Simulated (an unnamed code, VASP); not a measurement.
# Mo2N: VASP beside the unnamed code, part 2 of 2

Aim: how closely do two programs agree when they are given the same cell, functional and k mesh? The cell is taken from a series of runs on this material, whose earlier steps may have relaxed, scaled, displaced or heated it; both programs get it as it stands.

VASP 6.6.1 and the unnamed code.

So far: Set-up; the unnamed code: zone-centre phonons, PBE.

## (3) VASP: zone-centre phonons, PBE

Level of this step: PBE, no spin polarisation; plane waves and PAW (N, Mo_sv) (VASP).

The same cell, functional, mesh and smearing now go to VASP, with its own data sets.

Lines of VASP's logs that name or quote its potential files are left out.

The input, INCAR:

```
SYSTEM = Mo2N
PREC = Accurate
ENCUT = 600
EDIFF = 1E-08
NELM = 120
ISMEAR = 1
SIGMA = 0.2
LREAL = .FALSE.
ALGO = Normal
GGA = PE
NBANDS = 22
LASPH = .TRUE.
LORBIT = 11
LWAVE = .FALSE.
LCHARG = .FALSE.
ISIF = 2
LDIPOL = .TRUE.
IDIPOL = 3
DIPOL = 0.5 0.5 0.35
LVHAR = .TRUE.
IBRION = 8
GGA_COMPAT = .FALSE.
NELMDL = -8
KPAR = 2
```

The input, POSCAR:

```
Mo2N
1.0
    2.9131912598      0.0000000000      0.0000000000
   -1.4565956299      2.4258631126      0.0000000000
    0.0000000000      0.0000000000     28.6000000000
N Mo
1 2
Direct
    0.0000000000      0.0000000000      0.3496503497
    0.3393308761      0.6786617522      0.3962103000
    0.6606691239      0.3213382478      0.3030903994
```

The input, KPOINTS:

```
Automatic mesh
0
Gamma
18 18 1
0 0 0
```

The projector-augmented-wave data sets are N and Mo_sv (PBE family, release 64).

Launch:

```console
$ mpirun -np 2 vasp_std
```

Numbers of over 12 decimals in the logs are rounded to 6 here.

The log of the run:

```text
[banner, memory and clock lines left out]
running    2 mpi-ranks, on    1 nodes
 distrk:  each k-point on    1 cores,    2 groups
 distr:  one band on    1 cores,    1 groups

 POSCAR found type information on POSCAR N Mo
 POSCAR found :  2 types and       3 ions
 LDA part: xc-table for (Slater+PW92), standard interpolation
 POSCAR, INCAR and KPOINTS ok, starting setup
 FFT: planning ... GRIDC
 FFT: planning ... GRID_SOFT
 FFT: planning ... GRID
 WAVECAR not read
 entering main loop
       N       E                     dE             d eps       ncg     rms          rms(c)
DAV:   1     0.312936565848E+03    0.31294E+03   -0.19586E+04  5300   0.133E+03
DAV:   2    -0.108138674184E+02   -0.32375E+03   -0.31239E+03  5072   0.353E+02
DAV:   3    -0.310189764868E+02   -0.20205E+02   -0.19215E+02  5108   0.781E+01
DAV:   4    -0.318263790574E+02   -0.80740E+00   -0.77605E+00  5040   0.136E+01
DAV:   5    -0.318535386014E+02   -0.27160E-01   -0.27035E-01  5152   0.206E+00
DAV:   6    -0.318543651778E+02   -0.82658E-03   -0.82603E-03  5290   0.300E-01
DAV:   7    -0.318543860323E+02   -0.20854E-04   -0.20853E-04  5222   0.377E-02
DAV:   8    -0.318543863989E+02   -0.36659E-06   -0.36651E-06  5238   0.536E-03    0.293E+01
DAV:   9    -0.285194832227E+02    0.33349E+01   -0.23116E+01  4704   0.326E+01    0.840E+00
DAV:  10    -0.281586132606E+02    0.36087E+00   -0.35878E+00  4636   0.117E+01    0.664E+00
DAV:  11    -0.280144489113E+02    0.14416E+00   -0.71880E-01  4562   0.628E+00    0.514E-01
DAV:  12    -0.280124412971E+02    0.20076E-02   -0.35177E-02  4584   0.153E+00    0.242E-01
DAV:  13    -0.280117719962E+02    0.66930E-03   -0.20361E-03  5338   0.355E-01    0.840E-02
DAV:  14    -0.280115333242E+02    0.23867E-03   -0.33992E-04  4944   0.122E-01    0.382E-02
[...]
DAV:  22    -0.280117155011E+02   -0.11830E-04   -0.65524E-07  3684   0.215E-03    0.463E-04
DAV:  23    -0.280117205591E+02   -0.50579E-05   -0.17092E-07  3780   0.143E-03    0.262E-04
DAV:  24    -0.280117236906E+02   -0.31316E-05   -0.11762E-07  3534   0.756E-04    0.109E-04
DAV:  25    -0.280117246516E+02   -0.96101E-06   -0.30877E-08  3138   0.349E-04    0.327E-05
DAV:  26    -0.280117248280E+02   -0.17637E-06   -0.33302E-09  2812   0.159E-04    0.266E-05
DAV:  27    -0.280117248806E+02   -0.52554E-07   -0.79695E-10  2656   0.934E-05    0.733E-06
DAV:  28    -0.280117248945E+02   -0.13933E-07   -0.15018E-10  2584   0.548E-05    0.486E-06
DAV:  29    -0.280117248966E+02   -0.20682E-08    0.19278E-10  2272   0.265E-05
   1 F= -.28011725E+02 E0= -.28011875E+02  d E =0.449947E-03
 Linear response reoptimize wavefunctions to high precision
DAV:   1    -0.280117248974E+02   -0.80945E-09    0.24215E-10  2308   0.138E-05
DAV:   2    -0.280117248973E+02    0.25466E-10    0.26885E-10  2164   0.610E-06
 Linear response DOF=           6
 Linear response progress:
  Degree of freedom:   1/  6
       N       E                     dE             d eps       ncg     rms          rms(c)
RMM:   1    -0.240228901819E+00   -0.24023E+00    0.51930E-02  8562   0.238E+00
RMM:   2    -0.226122051623E+00    0.14107E-01   -0.20175E-02  6299   0.604E-01    0.284E-01
RMM:   3    -0.227322130396E+00   -0.12001E-02   -0.34846E-03  6773   0.213E-01    0.152E-01
RMM:   4    -0.228889716377E+00   -0.15676E-02   -0.75542E-04  6618   0.135E-01    0.273E-02
RMM:   5    -0.228910136367E+00   -0.20420E-04   -0.67101E-05  7609   0.359E-02    0.640E-03
RMM:   6    -0.228863070615E+00    0.47066E-04   -0.62982E-06  7372   0.865E-03    0.229E-03
RMM:   7    -0.228857985488E+00    0.50851E-05   -0.47102E-07  6944   0.298E-03    0.507E-04
RMM:   8    -0.228864021216E+00   -0.60357E-05   -0.14463E-07  7859   0.103E-03    0.256E-04
RMM:   9    -0.228865895727E+00   -0.18745E-05    0.15101E-07  7356   0.337E-04    0.718E-05
RMM:  10    -0.228865036414E+00    0.85931E-06   -0.42289E-08  7646   0.126E-04    0.165E-05
RMM:  11    -0.228865095232E+00   -0.58819E-07   -0.23038E-08  7152   0.445E-05    0.481E-06
RMM:  12    -0.228865051688E+00    0.43544E-07   -0.34868E-09  7772   0.154E-05    0.215E-06
RMM:  13    -0.228865046163E+00    0.55254E-08   -0.63123E-09  6317   0.721E-06    0.590E-07
 first order change of Fermi-energy  -0.17291E-02
 force on displaced ion       1 direction 1 :  -2.231   0.000   0.000
 Linear response progress:
  Degree of freedom:   2/  6
[...]
RMM:   2    -0.289323357583E+00    0.31063E-01   -0.38861E-02  6166   0.111E+00    0.979E-01
RMM:   3    -0.616576525828E+00   -0.32725E+00   -0.59623E-01  8490   0.211E+00    0.311E+00
RMM:   4    -0.264573057295E+00    0.35200E+00   -0.17050E-01  7367   0.173E+00    0.393E-01
RMM:   5    -0.266579570046E+00   -0.20065E-02   -0.93409E-03  6569   0.396E-01    0.258E-01
RMM:   6    -0.265742745633E+00    0.83682E-03   -0.99502E-04  5637   0.188E-01    0.178E-02
RMM:   7    -0.265745923789E+00   -0.31782E-05   -0.12963E-04  7114   0.464E-02    0.880E-03
RMM:   8    -0.265730326919E+00    0.15597E-04   -0.15621E-05  6809   0.111E-02    0.300E-03
RMM:   9    -0.265751477191E+00   -0.21150E-04   -0.24382E-06  6908   0.451E-03    0.195E-03
RMM:  10    -0.265766295889E+00   -0.14819E-04   -0.12026E-06  6691   0.253E-03    0.838E-04
RMM:  11    -0.265776790651E+00   -0.10495E-04   -0.14730E-06  6663   0.238E-03    0.344E-04
[...]
RMM:   2    -0.542276937229E+00    0.20216E+00   -0.30380E-01 10425   0.389E+00    0.207E-01
RMM:   3    -0.540808086104E+00    0.14689E-02   -0.10851E-02 14314   0.612E-01    0.119E-01
RMM:   4    -0.539280579042E+00    0.15275E-02   -0.20310E-03 15492   0.230E-01    0.446E-02
RMM:   5    -0.539437863609E+00   -0.15728E-03   -0.61550E-04 14681   0.105E-01    0.933E-02
RMM:   6    -0.539138071118E+00    0.29979E-03   -0.23926E-04 13593   0.697E-02    0.694E-03
RMM:   7    -0.539259551194E+00   -0.12148E-03   -0.50223E-05 15256   0.278E-02    0.332E-03
RMM:   8    -0.539304037887E+00   -0.44487E-04   -0.11775E-05 15588   0.108E-02    0.201E-03
RMM:   9    -0.539361589931E+00   -0.57552E-04   -0.27098E-05 14364   0.705E-03    0.350E-04
RMM:  10    -0.539355457477E+00    0.61325E-05   -0.33447E-05 15429   0.348E-03    0.179E-04
RMM:  11    -0.539356314801E+00   -0.85732E-06   -0.30916E-05 16091   0.211E-03    0.119E-04
RMM:  12    -0.539357225549E+00   -0.91075E-06   -0.22809E-05 14941   0.143E-03    0.354E-05
RMM:  13    -0.539357013294E+00    0.21226E-06   -0.15816E-05 16237   0.892E-04    0.573E-05
RMM:  14    -0.539357315053E+00   -0.30176E-06   -0.10645E-05 15943   0.588E-04    0.682E-05
[...]
RMM:  21    -0.539359650549E+00    0.12333E-06   -0.69037E-07 14007   0.532E-05    0.297E-06
RMM:  22    -0.539359507073E+00    0.14348E-06   -0.51662E-07 13692   0.434E-05    0.521E-06
RMM:  23    -0.539359554920E+00   -0.47847E-07   -0.37156E-07 13024   0.286E-05    0.375E-06
RMM:  24    -0.539359571302E+00   -0.16382E-07   -0.26454E-07 12397   0.215E-05    0.338E-06
RMM:  25    -0.539359603659E+00   -0.32357E-07   -0.17717E-07 14027   0.186E-05    0.196E-06
RMM:  26    -0.539359637171E+00   -0.33513E-07   -0.12724E-07 15098   0.158E-05    0.565E-07
RMM:  27    -0.539359647581E+00   -0.10410E-07   -0.88391E-08 12020   0.126E-05    0.127E-07
RMM:  28    -0.539359650161E+00   -0.25793E-08   -0.69182E-08  8075   0.109E-05    0.128E-07
 first order change of Fermi-energy   0.47933E-03
 force on displaced ion       2 direction 1 :  -2.676   0.004   0.004
 Linear response progress:
  Degree of freedom:   5/  6
       N       E                     dE             d eps       ncg     rms          rms(c)
RMM:   1    -0.736090109251E+00   -0.73609E+00    0.37779E+00  4204   0.207E+01
RMM:   2    -0.535474213602E+00    0.20062E+00   -0.30249E-01  5825   0.388E+00    0.210E-01
RMM:   3    -0.533668340454E+00    0.18059E-02   -0.11951E-02  7876   0.631E-01    0.117E-01
[... 14 lines left out ...]
RMM:  18    -0.532138708579E+00    0.16776E-06   -0.11481E-07  7414   0.107E-04    0.767E-06
RMM:  19    -0.532138802637E+00   -0.94058E-07   -0.67384E-08  7779   0.742E-05    0.446E-06
RMM:  20    -0.532138807280E+00   -0.46431E-08   -0.47411E-08  8501   0.516E-05    0.621E-06
 first order change of Fermi-energy  -0.77487E-01
 force on displaced ion       2 direction 2 :   0.000  -2.985  -0.126
 Linear response progress:
  Degree of freedom:   6/  6
       N       E                     dE             d eps       ncg     rms          rms(c)
RMM:   1    -0.116847890373E+01   -0.11685E+01    0.37394E+00  5178   0.205E+01
RMM:   2    -0.966767321096E+00    0.20171E+00   -0.44748E-01  5878   0.409E+00    0.203E+00
RMM:   3    -0.325702622688E+01   -0.22903E+01   -0.21272E+00  7891   0.578E+00    0.869E+00
[... 3 lines left out ...]
RMM:   7    -0.772837337107E+00   -0.52179E-03   -0.19102E-03  8725   0.154E-01    0.349E-02
RMM:   8    -0.772964617837E+00   -0.12728E-03   -0.31143E-04  8307   0.746E-02    0.144E-02
RMM:   9    -0.773049457691E+00   -0.84840E-04   -0.48579E-05  7991   0.376E-02    0.822E-03
RMM:  10    -0.773172741728E+00   -0.12328E-03   -0.89456E-05  8066   0.216E-02    0.485E-03
RMM:  11    -0.773206900747E+00   -0.34159E-04   -0.31251E-05  8206   0.118E-02    0.166E-03
RMM:  12    -0.773251406555E+00   -0.44506E-04   -0.54190E-05  7492   0.882E-03    0.111E-03
RMM:  13    -0.773254683705E+00   -0.32771E-05   -0.27983E-05  8055   0.487E-03    0.599E-04
RMM:  14    -0.773247168284E+00    0.75154E-05   -0.15628E-05  8053   0.308E-03    0.635E-04
[...]
RMM:  19    -0.773209679946E+00   -0.23650E-06   -0.15357E-06  8286   0.374E-04    0.412E-05
RMM:  20    -0.773210814364E+00   -0.11344E-05   -0.10086E-06  8377   0.223E-04    0.255E-05
RMM:  21    -0.773212411932E+00   -0.15976E-05   -0.47942E-07  8033   0.189E-04    0.197E-05
RMM:  22    -0.773213635160E+00   -0.12232E-05   -0.38947E-07  7952   0.129E-04    0.134E-05
RMM:  23    -0.773214516119E+00   -0.88096E-06   -0.19055E-07  7870   0.922E-05    0.873E-06
RMM:  24    -0.773214785955E+00   -0.26984E-06   -0.17611E-07  7649   0.638E-05    0.202E-06
RMM:  25    -0.773214847972E+00   -0.62017E-07   -0.70631E-08  7990   0.405E-05    0.225E-06
RMM:  26    -0.773214846044E+00    0.19276E-08   -0.81695E-08  8204   0.269E-05    0.261E-06
 first order change of Fermi-energy  -0.36583E+00
 force on displaced ion       2 direction 3 :  -0.000  -0.107 -42.561
 Linear response finished
```

Parts of OUTCAR (step 3):

```text
ion  position               nearest neighbor table
   1  0.000  0.000  0.350-   2 2.12   3 2.12   2 2.12   3 2.12   3 2.12   2 2.12
   2  0.339  0.679  0.396-   1 2.12   1 2.12   1 2.12   3 3.09   3 3.16   3 3.16
   3  0.661  0.321  0.303-   1 2.12   1 2.12   1 2.12   2 3.09   2 3.16   2 3.16

  LATTYP: Found a base centered orthorhombic cell.
 ALAT       =     2.9131912598
 B/A-ratio  =     1.6654334688
 C/A-ratio  =     9.8174124008

 Subroutine GETGRP returns: Found  4 space group operations
 (whereof  2 operations were pure point group operations)

The static configuration has the point symmetry C_1h.
 The point group associated with its full space group is C_2h.

 Found     91 irreducible k-points:

   k-points           NKPTS =     91   k-points in BZ     NKDIM =     91   number of bands    NBANDS=     22

   dimension x,y,z NGX =    24 NGY =   24 NGZ =  240
   dimension x,y,z NGXF=    48 NGYF=   48 NGZF=  480

   ENCUT  =  600.0 eV  44.10 Ry    6.64 a.u.   5.82  5.65 57.12*2*pi/ulx,y,z

   NELECT =      33.0000    total number of electrons

 k-points in reciprocal lattice and weights: Automatic mesh
   0.00000000  0.00000000  0.00000000       0.003
   0.05555556  0.00000000  0.00000000       0.012
   0.11111111  0.00000000  0.00000000       0.012
   0.16666667  0.00000000  0.00000000       0.012
   0.22222222  0.00000000  0.00000000       0.012
   0.27777778  0.00000000  0.00000000       0.012
   0.33333333  0.00000000  0.00000000       0.012
   0.38888889  0.00000000  0.00000000       0.012
   0.44444444  0.00000000  0.00000000       0.012
[...]
0.11111111  0.44444444  0.00000000       0.006
   0.00000000  0.50000000  0.00000000       0.003

 dipolmoment           0.000000      0.000000      0.000000 electrons x Angstroem

 average (electrostatic) potential at core
       1 -72.5464       2 -83.9921       3 -83.9921

  Total       -1.5314822     -0.4238369      0.0555909      0.0000000     -0.0009511      0.0000000
  in kB      -12.1400705     -3.3597582      0.4406698      0.0000000     -0.0075397      0.0000000
  external PRESSURE =      -5.0197196 kB  Pullay stress =       0.0000000 kB

  energy-cutoff  :      600.00
  volume of cell :      202.12
      direct lattice vectors                 reciprocal lattice vectors
     2.913191260  0.000000000  0.000000000     0.343266168  0.206112207  0.000000000
    -1.456595630  2.425863113  0.000000000     0.000000000  0.412224414  0.000000000
     0.000000000  0.000000000 28.600000000     0.000000000  0.000000000  0.034965035

 POSITION                                       TOTAL-FORCE (eV/Angst)
 -----------------------------------------------------------------------------------
      0.00000      0.00000     10.00000         0.000000      0.000000      0.000000
      0.00000      1.64634     11.33161         0.000000     -0.000142      0.044067
      1.45660      0.77952      8.66839         0.000000      0.000142     -0.044067
 -----------------------------------------------------------------------------------
    total drift:                                0.000000     -0.000006      0.000034

 Eigenvectors and eigenvalues of the dynamical matrix
 ----------------------------------------------------

   1 f  =   20.126270 THz   126.457083 2PiTHz  671.340098 cm-1    83.235526 meV
             X         Y         Z           dx          dy          dz
      0.000000  0.000000 10.000000    -0.000000   -0.034033   -0.562042
      0.000000  1.646341 11.331615    -0.000000    0.006640    0.584321
      1.456596  0.779523  8.668385     0.000000    0.006640    0.584321

   2 f  =    6.465351 THz    40.623001 2PiTHz  215.660911 cm-1    26.738533 meV
             X         Y         Z           dx          dy          dz
      0.000000  0.000000 10.000000    -0.965245   -0.000000   -0.000000
      0.000000  1.646341 11.331615     0.184801    0.000000   -0.000000
      1.456596  0.779523  8.668385     0.184801    0.000000   -0.000000

   3 f  =    5.873847 THz    36.906467 2PiTHz  195.930435 cm-1    24.292267 meV
             X         Y         Z           dx          dy          dz
      0.000000  0.000000 10.000000     0.000000   -0.000000   -0.000000
      0.000000  1.646341 11.331615    -0.000000   -0.021847    0.706769
      1.456596  0.779523  8.668385     0.000000    0.021847   -0.706769

   4 f  =    5.199003 THz    32.666300 2PiTHz  173.420078 cm-1    21.501340 meV
             X         Y         Z           dx          dy          dz
      0.000000  0.000000 10.000000    -0.000000    0.965370    0.008827
      0.000000  1.646341 11.331615     0.000000   -0.181127    0.034417
      1.456596  0.779523  8.668385     0.000000   -0.181127    0.034417

   5 f  =    3.661051 THz    23.003063 2PiTHz  122.119523 cm-1    15.140884 meV
             X         Y         Z           dx          dy          dz
      0.000000  0.000000 10.000000    -0.000000    0.000000    0.000000
      0.000000  1.646341 11.331615     0.000000   -0.706769   -0.021847
      1.456596  0.779523  8.668385    -0.000000    0.706769    0.021847

   6 f  =    3.282909 THz    20.627124 2PiTHz  109.506051 cm-1    13.577014 meV
             X         Y         Z           dx          dy          dz
      0.000000  0.000000 10.000000    -0.000000    0.000000    0.000000
      0.000000  1.646341 11.331615     0.707107    0.000000    0.000000
      1.456596  0.779523  8.668385    -0.707107   -0.000000   -0.000000

   7 f/i=    0.003815 THz     0.023971 2PiTHz    0.127256 cm-1     0.015778 meV
             X         Y         Z           dx          dy          dz
      0.000000  0.000000 10.000000     0.261348    0.000000   -0.000000
      0.000000  1.646341 11.331615     0.682531    0.000000   -0.000000
      1.456596  0.779523  8.668385     0.682531    0.000000   -0.000000

   8 f/i=    0.023101 THz     0.145146 2PiTHz    0.770556 cm-1     0.095537 meV
             X         Y         Z           dx          dy          dz
      0.000000  0.000000 10.000000    -0.000000    0.256491   -0.000137
      0.000000  1.646341 11.331615    -0.000000    0.683451   -0.000363
      1.456596  0.779523  8.668385    -0.000000    0.683451   -0.000363

   9 f/i=   17.309453 THz   108.758504 2PiTHz  577.381218 cm-1    71.586115 meV
             X         Y         Z           dx          dy          dz
      0.000000  0.000000 10.000000    -0.000000   -0.033388    0.827062
      0.000000  1.646341 11.331615    -0.000000    0.006559    0.396717
      1.456596  0.779523  8.668385    -0.000000    0.006559    0.396717

 ELASTIC MODULI CONTR FROM IONIC RELAXATION (kBar)
 Direction    XX          YY          ZZ          XY          YZ          ZX
 --------------------------------------------------------------------------------
 XX        -268.4071   -226.7956   -271.7122      0.0000     46.7299     -0.0000
 YY        -226.7956   -387.6719   -316.2776      0.0000    -52.5836     -0.0000
 ZZ        -271.7122   -316.2776   -313.3929      0.0000      6.5916     -0.0000
 XY           0.0000      0.0000      0.0000    -94.0092     -0.0000     86.5490
 YZ          46.7299    -52.5836      6.5916     -0.0000    -51.3759      0.0000
 ZX          -0.0000     -0.0000     -0.0000     86.5490      0.0000    -79.6808
 --------------------------------------------------------------------------------

 vacuum level on the upper side and lower side of the slab         3.251         3.251
```

This run has no spin polarisation, so a moment on Mo, if there is one, isn't seen. Its electron count is odd, so without a moment it is a metal by construction. Energies printed during the response cycles are not total energies of the cell.

## (4) Comparison

Known differences besides the potentials themselves: the unnamed code cuts the interaction across the vacuum, VASP repeats the sheet with a dipole correction (LDIPOL); the cutoff is 420 eV in the unnamed code and 600 eV in VASP. Total energies have different zeros and are not compared.

Both answers:

```csv
quantity,unnamed code,VASP,difference
frequency 1 of the sorted lists (cm⁻¹),0.0,-577.4,+577.4
```

That frequency is where the two lists differ most. Here are all the zone-centre modes by rising frequency (cm⁻¹; imaginary ones negative). Three are rigid translations and should lie at zero:

```csv
program,modes
unnamed code,"0.0, 0.0, 0.0, 108.5, 121.7, 165.9, 195.2, 214.5, 611.1"
VASP,"-577.4, -0.8, -0.1, 109.5, 122.1, 173.4, 195.9, 215.7, 671.3"
```

Not compared: the zone-centre modes one by one (VASP has an acoustic mode far from zero). Where the cell holds vacuum, a pressure given here is an average over it and none of the material.

## (5) What came out

```json
{
  "difference in frequency 1 of the sorted lists (zone-centre phonons, PBE)": "577 cm⁻¹"
}
```

What this shows: The difference in frequency 1 of the sorted lists is 577 cm⁻¹ (zone-centre phonons, PBE). What causes the difference of the zone-centre phonons, PBE pair stays open here. How closely two codes agree says nothing of how well the functional describes the real material.

## A fault in the set-up: the dipole correction in a response run

The input of VASP's phonon run in step 3 combines linear response (IBRION = 8) with the dipole correction (LDIPOL). VASP doesn't warn of that, but in this version the combination can spoil the modes that move atoms along the normal. The modes show it: a free slab can be moved in any direction at no cost, so three of them must be zero, yet only two lie within 10 cm⁻¹ of zero.

The rerun leaves the dipole correction out. Changes to INCAR:

```diff
-LDIPOL = .TRUE.
-IDIPOL = 3
-DIPOL = 0.5 0.5 0.35
-LVHAR = .TRUE.
-KPAR = 2
+KPAR = 16
```

KPAR shares the k points among the ranks. The runs side by side:

| run | LDIPOL |
| --- | --- |
| first run | on |
| rerun | off |
| finite displacements | on |

The modes in cm⁻¹, with imaginary ones negative and each column sorted, so that a row need not be the same vibration throughout:

| no. | first run | rerun | finite displacements | unnamed code, unchanged |
| --- | --- | --- | --- | --- |
| 1 | -577.4 | -0.9 | -0.2 | 0.0 |
| 2 | -0.8 | -0.1 | -0.1 | 0.0 |
| 3 | -0.1 | 0.0 | 0.0 | 0.0 |
| 4 | 109.5 | 109.5 | 108.7 | 108.5 |
| 5 | 122.1 | 122.1 | 121.9 | 121.7 |
| 6 | 173.4 | 170.5 | 167.0 | 165.9 |
| 7 | 195.9 | 196.3 | 196.1 | 195.2 |
| 8 | 215.7 | 215.7 | 215.1 | 214.5 |
| 9 | 671.3 | 612.4 | 612.4 | 611.1 |

Finite displacements (IBRION = 6) are an independent check, and do work with the dipole correction. Row by row, the rerun and that check differ by at most 3.5 cm⁻¹. The first run was on 2 MPI ranks of Intel Xeon Platinum 8375C at 2.90GHz (Ice Lake), shared host. The new runs used another build of VASP 6.6.1, on 16 MPI ranks of AMD EPYC (Zen 3) in a virtual machine, shared host.

Row by row, the first run and the rerun differ most at no. 1 (-577.4 against -0.9 cm⁻¹) and no. 9 (671.3 against 612.4 cm⁻¹). Row by row, the rerun and the unnamed code differ by at most 4.6 cm⁻¹. These values supersede the first ones. Other numbers and conclusions above still rest on the first settings, and may be off too.

[Lines on the potential files, build, host, timing and source positions are cut from VASP's logs without a mark.]

[Logs are printed without paths, hosts, clocks, repeated set-up lines and the standing remarks that a program may print on its own settings, such as how far it seeks lower states.]

[Hosts, paths, dates, database ids (printed as entryN), source tags and the programs' standing remarks are cut or masked in the printed files.]

[VASP runs that did not converge can be left out without a line of their own.]
